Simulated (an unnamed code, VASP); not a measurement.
# SiTe2 in two plane-wave programs

One calculation is typed for both programs; each brings its own data sets. How far apart do they land? The cell is taken from a series of runs on this material, whose earlier steps may have relaxed, scaled, displaced or heated it; both programs get it as it stands.

Program: the unnamed code. Level of theory: plane waves, with VASP 6.6.1 beside it; PBE. Results are calculated unless marked as measured.

### Step 1. The starting structure

The cell holds 3 atoms: 1 Si and 2 Te. Cell: a = 3.578 Å, b = 3.713 Å, c = 31.000 Å, α = 90.0°, β = 90.0°, γ = 118.8°. Vacuum lies along c.

### Step 2. VASP: zone-centre phonons, PBE

Second derivatives magnify differences that forces hide, and they need a tight electronic threshold.

Lines of VASP's logs that name or quote its potential files are left out.

Input file INCAR:

```
SYSTEM = SiTe2
PREC = Accurate
ENCUT = 500
EDIFF = 1E-08
NELM = 120
ISMEAR = 1
SIGMA = 0.2
LREAL = .FALSE.
ALGO = Normal
GGA = PE
NBANDS = 14
LORBIT = 11
LWAVE = .FALSE.
LCHARG = .FALSE.
ISIF = 2
LDIPOL = .TRUE.
IDIPOL = 3
DIPOL = 0.5 0.5 0.323
LVHAR = .TRUE.
IBRION = 8
LASPH = .TRUE.
GGA_COMPAT = .FALSE.
NELMDL = -8
KPAR = 2
```

Input file POSCAR:

```
SiTe2
1.0
    3.5780412400      0.0000000000      0.0000000000
   -1.7890206200      3.2536083401      0.0000000000
    0.0000000000      0.0000000000     31.0000000000
Si Te
1 2
Direct
    0.3390618962      0.6781237924      0.3225806452
    0.6638023852      0.3276047703      0.3833032386
    0.6638023852      0.3276047703      0.2618580518
```

Input file KPOINTS:

```
Automatic mesh
0
Gamma
15 15 1
0 0 0
```

Potentials, in the order of the species: Si and Te (PBE family, release 64).

Launch:

```
> mpirun -np 2 vasp_std
```

Numbers of over 12 decimals in the logs are rounded to 6 here.

What it wrote:

```text
[banner, memory and clock lines left out]
running    2 mpi-ranks, on    1 nodes
 distrk:  each k-point on    1 cores,    2 groups
 distr:  one band on    1 cores,    1 groups

 POSCAR found type information on POSCAR SiTe
 POSCAR found :  2 types and       3 ions
 LDA part: xc-table for (Slater+PW92), standard interpolation
 POSCAR, INCAR and KPOINTS ok, starting setup
 FFT: planning ... GRIDC
 FFT: planning ... GRID_SOFT
 FFT: planning ... GRID
 WAVECAR not read
 entering main loop
       N       E                     dE             d eps       ncg     rms          rms(c)
DAV:   1     0.102462262208E+03    0.10246E+03   -0.43130E+03  1792   0.739E+02
DAV:   2    -0.816498213103E+00   -0.10328E+03   -0.95716E+02  3006   0.122E+02
DAV:   3    -0.105717308557E+02   -0.97552E+01   -0.96183E+01  2374   0.469E+01
DAV:   4    -0.108504672617E+02   -0.27874E+00   -0.27810E+00  2398   0.987E+00
DAV:   5    -0.108601124459E+02   -0.96452E-02   -0.96446E-02  2866   0.196E+00
DAV:   6    -0.108602304603E+02   -0.11801E-03   -0.11801E-03  2522   0.181E-01
DAV:   7    -0.108602350258E+02   -0.45655E-05   -0.45656E-05  2896   0.338E-02
DAV:   8    -0.108602351019E+02   -0.76090E-07   -0.75926E-07  2536   0.337E-03    0.789E+00
DAV:   9    -0.107994984570E+02    0.60737E-01   -0.69881E-02  2242   0.191E+00    0.439E+00
DAV:  10    -0.107889894676E+02    0.10509E-01   -0.43514E-02  2428   0.120E+00    0.549E-01
DAV:  11    -0.107889181426E+02    0.71325E-04   -0.36690E-03  2414   0.377E-01    0.297E-01
DAV:  12    -0.107887402736E+02    0.17787E-03   -0.45280E-04  2716   0.128E-01    0.108E-01
DAV:  13    -0.107886504250E+02    0.89849E-04   -0.13080E-04  2452   0.624E-02    0.247E-02
DAV:  14    -0.107886680591E+02   -0.17634E-04   -0.19274E-05  2400   0.230E-02    0.181E-02
[...]
DAV:  21    -0.107889141609E+02   -0.42570E-05   -0.79653E-08  2184   0.847E-04    0.142E-04
DAV:  22    -0.107889155365E+02   -0.13757E-05   -0.13190E-08  2224   0.327E-04    0.133E-04
DAV:  23    -0.107889166501E+02   -0.11136E-05   -0.15056E-08  2150   0.327E-04    0.802E-05
DAV:  24    -0.107889171622E+02   -0.51208E-06   -0.33369E-09  1862   0.174E-04    0.328E-05
DAV:  25    -0.107889174247E+02   -0.26249E-06   -0.13361E-09  1602   0.122E-04    0.467E-05
DAV:  26    -0.107889174689E+02   -0.44220E-07    0.43465E-10  1754   0.463E-05    0.268E-05
DAV:  27    -0.107889174939E+02   -0.24958E-07    0.55462E-10  1458   0.314E-05    0.331E-06
DAV:  28    -0.107889174985E+02   -0.46396E-08    0.64321E-10  1574   0.147E-05
   1 F= -.10788917E+02 E0= -.10790001E+02  d E =0.324911E-02
 Linear response reoptimize wavefunctions to high precision
DAV:   1    -0.107889174993E+02   -0.73862E-09    0.65247E-10  1666   0.707E-06
DAV:   2    -0.107889174992E+02    0.15916E-10    0.65392E-10  1496   0.330E-06
 Linear response DOF=           6
 Linear response progress:
  Degree of freedom:   1/  6
       N       E                     dE             d eps       ncg     rms          rms(c)
RMM:   1    -0.160800404789E-01   -0.16080E-01    0.43870E-03  7303   0.717E-01
RMM:   2    -0.145685558623E-01    0.15115E-02   -0.10005E-03  4963   0.174E-01    0.607E-02
RMM:   3    -0.145512064688E-01    0.17349E-04   -0.44952E-05  4992   0.413E-02    0.346E-02
RMM:   4    -0.145477628821E-01    0.34436E-05   -0.15322E-05  5097   0.244E-02    0.438E-03
RMM:   5    -0.145386373126E-01    0.91256E-05   -0.88371E-07  5370   0.634E-03    0.168E-03
RMM:   6    -0.145336467306E-01    0.49906E-05   -0.77184E-08  5440   0.156E-03    0.541E-04
RMM:   7    -0.145337419511E-01   -0.95221E-07   -0.61257E-09  5448   0.564E-04    0.125E-04
RMM:   8    -0.145342852041E-01   -0.54325E-06    0.36174E-09  5597   0.179E-04    0.323E-05
RMM:   9    -0.145341598418E-01    0.12536E-06    0.39755E-09  5594   0.645E-05    0.123E-05
RMM:  10    -0.145341263689E-01    0.33473E-07    0.36219E-09  5800   0.187E-05    0.253E-06
RMM:  11    -0.145341296877E-01   -0.33188E-08    0.24908E-10  5492   0.907E-06    0.515E-07
 first order change of Fermi-energy  -0.32800E-03
 force on displaced ion       1 direction 1 :  -1.853   0.002   0.000
 Linear response progress:
  Degree of freedom:   2/  6
       N       E                     dE             d eps       ncg     rms          rms(c)
RMM:   1    -0.169679759339E-01   -0.16968E-01    0.59716E-03  4162   0.744E-01
RMM:   2    -0.151235289223E-01    0.18444E-02   -0.11579E-03  2848   0.186E-01    0.666E-02
RMM:   3    -0.151101126406E-01    0.13416E-04   -0.50181E-05  2862   0.436E-02    0.382E-02
RMM:   4    -0.151100169001E-01    0.95741E-07   -0.13723E-05  2948   0.237E-02    0.461E-03
RMM:   5    -0.151054188601E-01    0.45980E-05   -0.81984E-07  3078   0.598E-03    0.178E-03
RMM:   6    -0.151010996758E-01    0.43192E-05   -0.84776E-08  3062   0.157E-03    0.561E-04
RMM:   7    -0.151011667831E-01   -0.67107E-07   -0.13005E-08  3099   0.628E-04    0.143E-04
RMM:   8    -0.151016799458E-01   -0.51316E-06   -0.31029E-09  3153   0.199E-04    0.376E-05
RMM:   9    -0.151015943867E-01    0.85559E-07   -0.24535E-09  3209   0.716E-05    0.172E-05
RMM:  10    -0.151015300882E-01    0.64298E-07   -0.13544E-09  3262   0.293E-05    0.571E-06
RMM:  11    -0.151015377517E-01   -0.76635E-08   -0.12132E-09  3311   0.178E-05    0.360E-06
 first order change of Fermi-energy   0.11852E+00
[...]
RMM:   9    -0.290605460779E-01   -0.15753E-04   -0.67751E-07  3232   0.320E-03    0.879E-04
RMM:  10    -0.290683105731E-01   -0.77645E-05   -0.28699E-07  3193   0.193E-03    0.515E-04
RMM:  11    -0.290723179319E-01   -0.40074E-05   -0.38384E-07  3253   0.151E-03    0.192E-04
RMM:  12    -0.290746327142E-01   -0.23148E-05   -0.41332E-07  3390   0.117E-03    0.132E-04
RMM:  13    -0.290745914417E-01    0.41272E-07   -0.14105E-07  3422   0.507E-04    0.987E-05
RMM:  14    -0.290738748246E-01    0.71662E-06   -0.68936E-08  3369   0.437E-04    0.328E-05
RMM:  15    -0.290732779610E-01    0.59686E-06   -0.54968E-08  3444   0.196E-04    0.343E-05
RMM:  16    -0.290728861098E-01    0.39185E-06   -0.44308E-08  3390   0.871E-05    0.179E-05
RMM:  17    -0.290725913388E-01    0.29477E-06   -0.19512E-08  3384   0.488E-05    0.306E-06
RMM:  18    -0.290725656784E-01    0.25660E-07   -0.11616E-08  3155   0.133E-05    0.208E-06
RMM:  19    -0.290725533706E-01    0.12308E-07   -0.52762E-10  3034   0.996E-06    0.129E-06
RMM:  20    -0.290725639980E-01   -0.10627E-07   -0.85725E-10  2863   0.452E-06    0.834E-07
RMM:  21    -0.290725937507E-01   -0.29753E-07   -0.48403E-10  2530   0.309E-06    0.675E-07
RMM:  22    -0.290726069327E-01   -0.13182E-07    0.13132E-09  2119   0.218E-06    0.359E-07
RMM:  23    -0.290726230557E-01   -0.16123E-07    0.21059E-10  2437   0.250E-06    0.318E-07
RMM:  24    -0.290726243540E-01   -0.12983E-08   -0.20444E-10  1683   0.172E-06    0.229E-07
 first order change of Fermi-energy  -0.15947E-01
 force on displaced ion       1 direction 3 :  -0.000   0.000   2.420
 Linear response progress:
  Degree of freedom:   4/  6
       N       E                     dE             d eps       ncg     rms          rms(c)
RMM:   1    -0.379289756965E-01   -0.37929E-01    0.28288E-02  7411   0.964E-01
RMM:   2    -0.376186083765E-01    0.31037E-03   -0.16076E-03  5099   0.254E-01    0.447E-02
RMM:   3    -0.376434789381E-01   -0.24871E-04   -0.94465E-05  5081   0.582E-02    0.331E-02
RMM:   4    -0.376438581903E-01   -0.37925E-06   -0.85610E-06  5398   0.188E-02    0.192E-02
RMM:   5    -0.376466522445E-01   -0.27941E-05   -0.30117E-06  5208   0.117E-02    0.214E-03
RMM:   6    -0.376416368929E-01    0.50154E-05   -0.76603E-07  5599   0.302E-03    0.128E-03
RMM:   7    -0.376390395368E-01    0.25974E-05    0.27694E-07  5498   0.102E-03    0.628E-04
RMM:   8    -0.376364960498E-01    0.25435E-05    0.40508E-08  5559   0.536E-04    0.168E-04
RMM:   9    -0.376368650733E-01   -0.36902E-06    0.72907E-08  5750   0.158E-04    0.695E-05
RMM:  10    -0.376370070947E-01   -0.14202E-06    0.31577E-08  5735   0.577E-05    0.203E-05
RMM:  11    -0.376370256996E-01   -0.18605E-07    0.22662E-08  5710   0.208E-05    0.256E-06
RMM:  12    -0.376370276828E-01   -0.19832E-08    0.24840E-09  5904   0.623E-06    0.969E-07
 first order change of Fermi-energy  -0.66850E-04
 force on displaced ion       2 direction 1 :  -0.782  -0.004   0.004
 Linear response progress:
  Degree of freedom:   5/  6
       N       E                     dE             d eps       ncg     rms          rms(c)
RMM:   1    -0.394984182859E-01   -0.39498E-01    0.33237E-02  4245   0.992E-01
RMM:   2    -0.391984729342E-01    0.29995E-03   -0.17327E-03  2890   0.261E-01    0.485E-02
RMM:   3    -0.392313405272E-01   -0.32868E-04   -0.10216E-04  2909   0.609E-02    0.365E-02
RMM:   4    -0.392412736281E-01   -0.99331E-05   -0.10388E-05  3054   0.204E-02    0.204E-02
RMM:   5    -0.392618757446E-01   -0.20602E-04   -0.34963E-06  3149   0.124E-02    0.723E-03
RMM:   6    -0.392581610734E-01    0.37147E-05   -0.28501E-06  3128   0.487E-03    0.206E-03
RMM:   7    -0.392552735795E-01    0.28875E-05   -0.13720E-07  3132   0.161E-03    0.595E-04
RMM:   8    -0.392540056377E-01    0.12679E-05   -0.20569E-08  3185   0.496E-04    0.158E-04
RMM:   9    -0.392541774039E-01   -0.17177E-06   -0.18374E-08  3219   0.157E-04    0.662E-05
RMM:  10    -0.392543427207E-01   -0.16532E-06   -0.10851E-08  3198   0.674E-05    0.162E-05
RMM:  11    -0.392543839586E-01   -0.41238E-07    0.10314E-08  3267   0.314E-05    0.558E-06
RMM:  12    -0.392543741399E-01    0.98186E-08    0.59738E-09  3297   0.134E-05    0.338E-06
 first order change of Fermi-energy  -0.59313E-01
 force on displaced ion       2 direction 2 :  -0.000  -0.956  -0.207
 Linear response progress:
  Degree of freedom:   6/  6
       N       E                     dE             d eps       ncg     rms          rms(c)
RMM:   1    -0.867926969714E-01   -0.86793E-01    0.22917E-01  5175   0.154E+00
RMM:   2    -0.838461569597E-01    0.29465E-02   -0.42781E-03  3066   0.535E-01    0.314E-01
RMM:   3    -0.929671534715E-01   -0.91210E-02   -0.16739E-02  3600   0.372E-01    0.467E-01
RMM:   4    -0.744310404741E-01    0.18536E-01   -0.46010E-03  3516   0.212E-01    0.654E-02
RMM:   5    -0.743719686061E-01    0.59072E-04   -0.28638E-04  3142   0.667E-02    0.217E-02
RMM:   6    -0.744296602866E-01   -0.57692E-04   -0.80547E-06  3139   0.168E-02    0.161E-02
RMM:   7    -0.745438395896E-01   -0.11418E-03   -0.85319E-06  3200   0.124E-02    0.301E-03
RMM:   8    -0.745660505224E-01   -0.22211E-04   -0.52033E-07  3296   0.336E-03    0.214E-03
RMM:   9    -0.746297908507E-01   -0.63740E-04   -0.18327E-06  3143   0.440E-03    0.920E-04
RMM:  10    -0.746366971762E-01   -0.69063E-05   -0.10228E-07  3230   0.106E-03    0.764E-04
RMM:  11    -0.746632519747E-01   -0.26555E-04   -0.11076E-06  3140   0.263E-03    0.362E-04
RMM:  12    -0.746650860595E-01   -0.18341E-05   -0.66194E-08  3348   0.569E-04    0.286E-04
RMM:  13    -0.746688991549E-01   -0.38131E-05   -0.15586E-07  3373   0.102E-03    0.161E-04
RMM:  14    -0.746687535561E-01    0.14560E-06   -0.47854E-08  3448   0.384E-04    0.830E-05
RMM:  15    -0.746673607769E-01    0.13928E-05   -0.17072E-07  3407   0.595E-04    0.483E-05
RMM:  16    -0.746671455781E-01    0.21520E-06   -0.10499E-07  3356   0.847E-05    0.367E-05
RMM:  17    -0.746657521809E-01    0.13934E-05   -0.89433E-08  3441   0.166E-04    0.208E-05
RMM:  18    -0.746654554968E-01    0.29668E-06   -0.13413E-07  3464   0.538E-05    0.149E-05
RMM:  19    -0.746652533713E-01    0.20213E-06   -0.53942E-08  3298   0.272E-05    0.744E-06
RMM:  20    -0.746651514142E-01    0.10196E-06   -0.23788E-08  3292   0.147E-05    0.553E-06
RMM:  21    -0.746651496261E-01    0.17881E-08   -0.27649E-09  3063   0.102E-05    0.216E-06
 first order change of Fermi-energy   0.31810E+00
 force on displaced ion       2 direction 3 :   0.000  -0.208  -6.257
 Linear response finished
```

Parts of OUTCAR (step 2):

```text
ion  position               nearest neighbor table
   1  0.339  0.678  0.323-   2 2.83   3 2.83   2 2.84   3 2.84   2 2.84   3 2.84
   2  0.664  0.328  0.383-   1 2.83   1 2.84   1 2.84
   3  0.664  0.328  0.262-   1 2.83   1 2.84   1 2.84

  LATTYP: Found a base centered orthorhombic cell.
 ALAT       =     3.5780412400
 B/A-ratio  =     1.8186533479
 C/A-ratio  =     8.6639582723

 Subroutine GETGRP returns: Found  4 space group operations
 (whereof  2 operations were pure point group operations)

The static configuration has the point symmetry C_1h.
 The point group associated with its full space group is C_2v.

 Found     64 irreducible k-points:

   k-points           NKPTS =     64   k-points in BZ     NKDIM =     64   number of bands    NBANDS=     14

   dimension x,y,z NGX =    28 NGY =   28 NGZ =  240
   dimension x,y,z NGXF=    56 NGYF=   56 NGZF=  480

   ENCUT  =  500.0 eV  36.75 Ry    6.06 a.u.   6.52  6.77 56.52*2*pi/ulx,y,z

   NELECT =      16.0000    total number of electrons

 k-points in reciprocal lattice and weights: Automatic mesh
   0.00000000  0.00000000  0.00000000       0.004
   0.06666667  0.00000000  0.00000000       0.018
   0.13333333  0.00000000  0.00000000       0.018
   0.20000000  0.00000000  0.00000000       0.018
   0.26666667  0.00000000  0.00000000       0.018
   0.33333333  0.00000000  0.00000000       0.018
   0.40000000  0.00000000  0.00000000       0.018
   0.46666667  0.00000000  0.00000000       0.018
   0.00000000  0.06666667  0.00000000       0.009
[...]
0.00000000  0.46666667  0.00000000       0.009
   0.06666667  0.46666667  0.00000000       0.009

 dipolmoment           0.000000      0.000000     -0.000000 electrons x Angstroem

 average (electrostatic) potential at core
       1 -92.3519       2 -96.8379       3 -96.8379

  Total       -1.2871108     -1.4215985      0.0161587      0.0000000      0.0000000      0.0000000
  in kB       -5.7141840     -6.3112477      0.0717372      0.0000000      0.0000000      0.0000000
  external PRESSURE =      -3.9845648 kB  Pullay stress =       0.0000000 kB

  energy-cutoff  :      500.00
  volume of cell :      360.89
      direct lattice vectors                 reciprocal lattice vectors
     3.578041240  0.000000000  0.000000000     0.279482525  0.153675534  0.000000000
    -1.789020620  3.253608340  0.000000000     0.000000000  0.307351069  0.000000000
     0.000000000  0.000000000 31.000000000     0.000000000  0.000000000  0.032258065

 POSITION                                       TOTAL-FORCE (eV/Angst)
 -----------------------------------------------------------------------------------
      0.00000      2.20635     10.00000         0.000000     -0.001561      0.000000
      1.78902      1.06590     11.88240        -0.000000      0.000780      0.005609
      1.78902      1.06590      8.11760        -0.000000      0.000780     -0.005609
 -----------------------------------------------------------------------------------
    total drift:                               -0.000000      0.000211     -0.000003

 Eigenvectors and eigenvalues of the dynamical matrix
 ----------------------------------------------------

   1 f  =    4.593911 THz    28.864397 2PiTHz  153.236389 cm-1    18.998882 meV
             X         Y         Z           dx          dy          dz
      0.000000  2.206349 10.000000    -0.000000    0.927020   -0.000000
      1.789021  1.065898 11.882400     0.000000   -0.217385   -0.151857
      1.789021  1.065898  8.117600     0.000000   -0.217385    0.151857

   2 f  =    4.364476 THz    27.422809 2PiTHz  145.583236 cm-1    18.050013 meV
             X         Y         Z           dx          dy          dz
      0.000000  2.206349 10.000000     0.000000    0.000000    0.366887
      1.789021  1.065898 11.882400    -0.000000   -0.009543   -0.657728
      1.789021  1.065898  8.117600     0.000000    0.009543   -0.657728

   3 f  =    4.230668 THz    26.582073 2PiTHz  141.119906 cm-1    17.496631 meV
             X         Y         Z           dx          dy          dz
      0.000000  2.206349 10.000000     0.949233    0.000000   -0.000000
      1.789021  1.065898 11.882400    -0.222438    0.000000   -0.000000
      1.789021  1.065898  8.117600    -0.222438    0.000000    0.000000

   4 f  =    3.267767 THz    20.531987 2PiTHz  109.000983 cm-1    13.514393 meV
             X         Y         Z           dx          dy          dz
      0.000000  2.206349 10.000000    -0.000000   -0.203760    0.000000
      1.789021  1.065898 11.882400     0.000000    0.047973   -0.690608
      1.789021  1.065898  8.117600    -0.000000    0.047973    0.690608

   5 f  =    1.272044 THz     7.992485 2PiTHz   42.430805 cm-1     5.260747 meV
             X         Y         Z           dx          dy          dz
      0.000000  2.206349 10.000000     0.000000   -0.000000    0.004688
      1.789021  1.065898 11.882400    -0.000000   -0.707004    0.011565
      1.789021  1.065898  8.117600     0.000000    0.707004    0.011565

   6 f  =    1.106954 THz     6.955198 2PiTHz   36.924016 cm-1     4.577993 meV
             X         Y         Z           dx          dy          dz
      0.000000  2.206349 10.000000     0.000000    0.000000   -0.000000
      1.789021  1.065898 11.882400     0.707107    0.000000   -0.000000
      1.789021  1.065898  8.117600    -0.707107    0.000000   -0.000000

   7 f/i=    0.000884 THz     0.005557 2PiTHz    0.029499 cm-1     0.003657 meV
             X         Y         Z           dx          dy          dz
      0.000000  2.206349 10.000000    -0.000000    0.314826    0.000000
      1.789021  1.065898 11.882400    -0.000000    0.671150    0.000177
      1.789021  1.065898  8.117600    -0.000000    0.671150   -0.000177

   8 f/i=    0.001294 THz     0.008134 2PiTHz    0.043179 cm-1     0.005354 meV
             X         Y         Z           dx          dy          dz
      0.000000  2.206349 10.000000     0.314575    0.000000    0.000000
      1.789021  1.065898 11.882400     0.671209    0.000000    0.000000
      1.789021  1.065898  8.117600     0.671209    0.000000   -0.000000

   9 f/i=    5.224615 THz    32.827222 2PiTHz  174.274386 cm-1    21.607260 meV
             X         Y         Z           dx          dy          dz
      0.000000  2.206349 10.000000     0.000000    0.000000   -0.930254
      1.789021  1.065898 11.882400     0.000000   -0.007326   -0.259346
      1.789021  1.065898  8.117600     0.000000    0.007326   -0.259346

 ELASTIC MODULI CONTR FROM IONIC RELAXATION (kBar)
 Direction    XX          YY          ZZ          XY          YZ          ZX
 --------------------------------------------------------------------------------
 XX         -78.7258    -13.7472    -88.3269     -0.0000      0.0000     -0.0000
 YY         -13.7472    -18.3317    -52.5432     -0.0000     -0.0000      0.0000
 ZZ         -88.3269    -52.5432   -185.5872     -0.0000     -0.0000      0.0000
 XY          -0.0000     -0.0000     -0.0000     -1.3268     -0.0000      0.0000
 YZ           0.0000     -0.0000     -0.0000     -0.0000     -2.9778     -0.0000
 ZX          -0.0000      0.0000      0.0000      0.0000     -0.0000    -55.4575
 --------------------------------------------------------------------------------

 vacuum level on the upper side and lower side of the slab         2.576         2.576
```

Energies printed during the response cycles are not total energies of the cell.

### Rerun: the dipole correction in a response run

The input of VASP's phonon run in step 2 combines linear response (IBRION = 8) with the dipole correction (LDIPOL). VASP doesn't warn of that, but in this version the combination can spoil the modes that move atoms along the normal. The modes show it: a free slab can be moved in any direction at no cost, so three of them must be zero, yet only two lie within 10 cm⁻¹ of zero.

The rerun leaves the dipole correction out. Changes to INCAR:

```diff
-LDIPOL = .TRUE.
-IDIPOL = 3
-DIPOL = 0.5 0.5 0.323
-LVHAR = .TRUE.
-KPAR = 2
+KPAR = 8
```

KPAR shares the k points among the ranks. Before and after:

| run | LDIPOL |
| --- | --- |
| first run | on |
| rerun | off |
| finite displacements | on |

The modes in cm⁻¹, with imaginary ones negative and each column sorted, so that a row need not be the same vibration throughout:

| no. | first run | rerun | finite displacements |
| --- | --- | --- | --- |
| 1 | -174.3 | 0.0 | 0.0 |
| 2 | 0.0 | 0.0 | 0.0 |
| 3 | 0.0 | 0.0 | 0.0 |
| 4 | 36.9 | 36.9 | 36.5 |
| 5 | 42.4 | 42.3 | 41.1 |
| 6 | 109.0 | 109.0 | 109.0 |
| 7 | 141.1 | 127.9 | 128.1 |
| 8 | 145.6 | 141.1 | 141.2 |
| 9 | 153.2 | 153.2 | 153.3 |

Finite displacements (IBRION = 6) are an independent check, and do work with the dipole correction. Row by row, the rerun and that check differ by at most 1.3 cm⁻¹. The first run was on 2 MPI ranks of Intel Xeon 6975P-C (Granite Rapids), shared host. The new runs used another build of VASP 6.6.1, on 8 MPI ranks of AMD EPYC (Zen 4) in a virtual machine, shared host.

Row by row, the first run and the rerun differ most at no. 1 (-174.3 against 0.0 cm⁻¹) and no. 7 (141.1 against 127.9 cm⁻¹). The new values replace the first ones. The other numbers above are still those of the first settings.

[end of part 1 of 2]

[Lines on the potential files, build, host, timing and source positions are cut from VASP's logs without a mark.]

[Logs are printed without paths, hosts, clocks, repeated set-up lines and the standing remarks that a program may print on its own settings, such as how far it seeks lower states.]

[Hosts, paths, dates, database ids (printed as entryN), source tags and the programs' standing remarks are cut or masked in the printed files.]

[VASP runs that did not converge can be left out without a line of their own.]
